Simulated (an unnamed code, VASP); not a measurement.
MgCdS4: VASP beside the unnamed code

```
CELL_PARAMETERS angstrom
4.60833 0.00000 0.00000
0.00000 4.60833 0.00000
0.00000 0.00000 9.56858
ATOMIC_POSITIONS crystal
Mg 0.50000 0.50000 0.50000
Cd 0.00000 0.00000 0.00000
S 0.50000 0.00000 0.00000
S 0.00000 0.50000 0.00000
S 0.00000 0.00000 0.38812
S 0.00000 0.00000 0.61188
```

Change from the starting cell: species swapped into the AlTlF4 type (P4/mmm, No. 123).

Alike in both runs: functional PBE; k mesh 4 × 4 × 4; occupations gaussian, width 0.1 eV; no spin polarisation.

The unnamed code relaxed the structure, and its values are those at the end. VASP's run is a single point on that final structure, the one shown.

```csv
,VASP,unnamed code
version,VASP 6.6.1,unnamed code
potentials or method,"VASP PAW PBE potentials, release 64 (Mg_sv, Cd_sv_GW, S), cutoff 600 eV","scalar-relativistic, plane waves, PAW"
valence electrons in the cell,54,54
```

```csv
,VASP,unnamed code,unnamed code less VASP
gap on the k mesh at the Fermi level (eV),none,none,-
rms of the force components (eV/Å),0.037,0.011,-0.0260
```

A gap of «none» marks a metal or a gap that the smearing closes. The functional is the same, so the differences come from potentials, cutoffs and numerics.

Noted on VASP's run: the cutoff is short for stress, so the pressure is rough.

A second look at the settings:

A setting needs another look in the VASP run above. ENCUT = 600 eV leaves little margin over the default cutoff (ENMAX) of the Mg_sv potential. An incomplete basis shows most in the stress, where it acts as a false pressure (Pulay stress), and so also in a relaxed cell. The usual choice for stresses is about 1.3 times the largest ENMAX.

The run was repeated with this line in the INCAR, and nothing else changed:

```
ENCUT = 650
```

|  | first run | second run |
| --- | --- | --- |
| pressure (GPa) | -0.24 | -0.20 |
| largest force on an atom (eV/Å) | 0.111 | 0.112 |

Here the changes are small in absolute terms, which could only be known by checking.

Both runs used VASP 6.6.1, the later one in a build with local bug fixes that don't change this comparison.

The programs were launched with these commands:

- VASP: `mpirun -np 1 vasp_std > vasp.out`
- unnamed code: `dft run input.yaml --threads 1 --pin off --max-ram 2560MiB --backend cpu --events-out ev --progress --plain --runs-dir out`
